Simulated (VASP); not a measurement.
**GaSb4: relaxation of cell and atoms with PBE**

GaSb4:

```
Ga Sb
1.0
     4.50535    0.00000    0.00000
     0.00000    4.50535    0.00000
     0.00000    0.00000    7.83111
Ga Sb
1 4
Direct
  0.50000 0.50000 0.00000
  0.00000 0.50000 0.72682
  0.50000 0.00000 0.72682
  0.00000 0.50000 0.27318
  0.50000 0.00000 0.27318
```

The cell was generated, and may not be a known phase.

* Program: VASP 6.6.1
* Task: relaxation of cell and atoms
* Functional: PBE
* Potentials or basis: VASP PAW PBE potentials, release 64 (Ga_d, Sb)
* Cutoff: 600 eV
* k mesh: 4 × 4 × 2
* Occupations: gaussian, width 0.1 eV
* Spin: no spin polarisation
* Dipole correction: no
* Further INCAR settings: ALGO = Normal; EDIFF = 1e-06; IBRION = 2; EDIFFG = -0.04; NSW = 90; ISIF = 3

The relaxed volume is 29.55 Å³/atom and the relaxed cell is a = 4.484 Å, b = 4.484 Å, c = 7.349 Å, α = 90.00°, β = 90.00°, γ = 90.00°. The space group after relaxing (to 0.1 Å) is P4/mmm (No. 123) and the energy gained by relaxing is 104.8 meV/atom. The ionic steps are 15. The pressure after relaxing is 0.1 GPa. The largest force after relaxing is 0.013 eV/Å and the band gap on the k mesh is zero (an odd number of electrons rules out a gap without spin polarisation).

Forces on the atoms (eV/Å):
```
Ga   0.000  0.000  0.000
Sb   0.000  0.000 -0.013
Sb   0.000  0.000 -0.013
Sb   0.000  0.000  0.013
Sb   0.000  0.000  0.013
```

Step by step:
```csv
step,energy change (eV),largest force (eV/Å),pressure (GPa),volume (Å³)
1,0.0000,0.2238,-3.33,158.96
2,-0.1824,0.3204,0.59,144.23
3,-0.1824,0.3175,0.51,144.47
4,-0.2805,0.5551,0.55,143.58
5,-0.3837,0.5242,1.03,142.17
6,-0.3985,0.4875,1.43,141.54
7,-0.4458,0.2897,0.55,144.54
8,-0.4521,0.1899,0.22,146.03
9,-0.4832,0.1741,-0.20,147.35
10,-0.5066,0.1381,-0.93,150.02
11,-0.5083,0.1365,-1.06,150.69
12,-0.5220,0.0257,0.30,147.02
13,-0.5233,0.0490,0.00,147.80
14,-0.5233,0.0508,-0.04,147.86
15,-0.5239,0.0130,0.06,147.73
```

Final structure:
```cif
data_structure
_symmetry_space_group_name_H-M 'P 1'
_symmetry_Int_Tables_number 1
_cell_length_a 4.4835
_cell_length_b 4.4835
_cell_length_c 7.3492
_cell_angle_alpha 90.000
_cell_angle_beta 90.000
_cell_angle_gamma 90.000
_cell_volume 147.73
loop_
_atom_site_label
_atom_site_type_symbol
_atom_site_fract_x
_atom_site_fract_y
_atom_site_fract_z
_atom_site_occupancy
Ga1 Ga 0.50000 0.50000 0.00000 1
Sb1 Sb 0.00000 0.50000 0.70452 1
Sb2 Sb 0.50000 0.00000 0.70452 1
Sb3 Sb 0.00000 0.50000 0.29548 1
Sb4 Sb 0.50000 0.00000 0.29548 1
```

Levels at points of the mesh, in eV from the Fermi level:
```tsv
k point	band 12	band 13	band 14	band 15	band 16	band 17	band 18	band 19	band 20
(0.00, 0.00, 0.00)	-3.57	-2.13	-2.13	-0.95	-0.87	-0.26	1.83	1.83	2.53
(0.50, 0.00, 0.00)	-1.83	-1.43	-1.22	-0.83	-0.37	-0.18	0.10	0.44	0.73
(0.50, 0.50, 0.00)	-4.71	-3.77	-3.46	-3.46	-2.79	2.23	2.60	2.60	4.24
(0.00, 0.00, 0.50)	-3.24	-3.24	-2.70	-2.70	0.03	1.28	1.81	2.74	2.74
(0.50, 0.00, 0.50)	-2.24	-1.27	-1.14	-1.12	-1.09	-0.94	-0.66	-0.14	0.00
(0.50, 0.50, 0.50)	-4.99	-4.02	-1.86	-1.86	-1.28	-0.63	-0.63	1.65	3.97
```

Wall time 3.2 min on 1 thread of Intel(R) Xeon(R) 6975P-C (Granite Rapids), on a shared host, peak memory 0.31 GiB.

Caveat: the k points lie up to 0.43 Å⁻¹ apart in the final cell, too coarse for converged energies and pressures of a metal; the highest band isn't always empty, so the run may have too few bands; spin-orbit coupling is left out, which moves the levels of the heavy elements; an odd number of electrons without spin polarisation forces a metal; a magnetic or distorted state may lie lower.

A second look at the settings:

The output of the VASP run above holds a warning:

```
Your highest band is occupied at some k-points! Unless you are
performing a calculation for an insulator or semiconductor, without
unoccupied bands, you have included TOO FEW BANDS!! Please increase
the parameter NBANDS in file INCAR to ensure that the highest band
is unoccupied at all k-points. It is always recommended to include
a few unoccupied bands to accelerate the convergence of
molecular-dynamics runs (even for insulators or semiconductors),
since the presence of unoccupied bands improves wavefunction
prediction and helps to suppress 'band-crossings'.
```

With 20 bands the highest one wasn't always empty. A run without an empty band can't tell whether further states should be occupied, and if they should, its results are off.

The run was repeated with this line in the INCAR, all else as before:

```
NBANDS = 28
```

The warning no longer appears.

|  | first run | second run |
| --- | --- | --- |
| relaxed volume per atom (Å³) | 29.55 | 29.44 |
| relaxed length of the first cell vector (Å) | 4.484 | 4.479 |
| relaxed length of the third cell vector (Å) | 7.349 | 7.339 |

Here the values hardly move, which could only be known by checking.

Both runs used VASP 6.6.1, the later one in a build with local bug fixes. The second took 246 s on one core of an Intel Xeon 6975P-C, on a shared host.

Launch command:

```sh
cat potpaw_PBE.64/Ga_d/POTCAR potpaw_PBE.64/Sb/POTCAR > POTCAR
mpirun -np 1 vasp_std > vasp.out
```
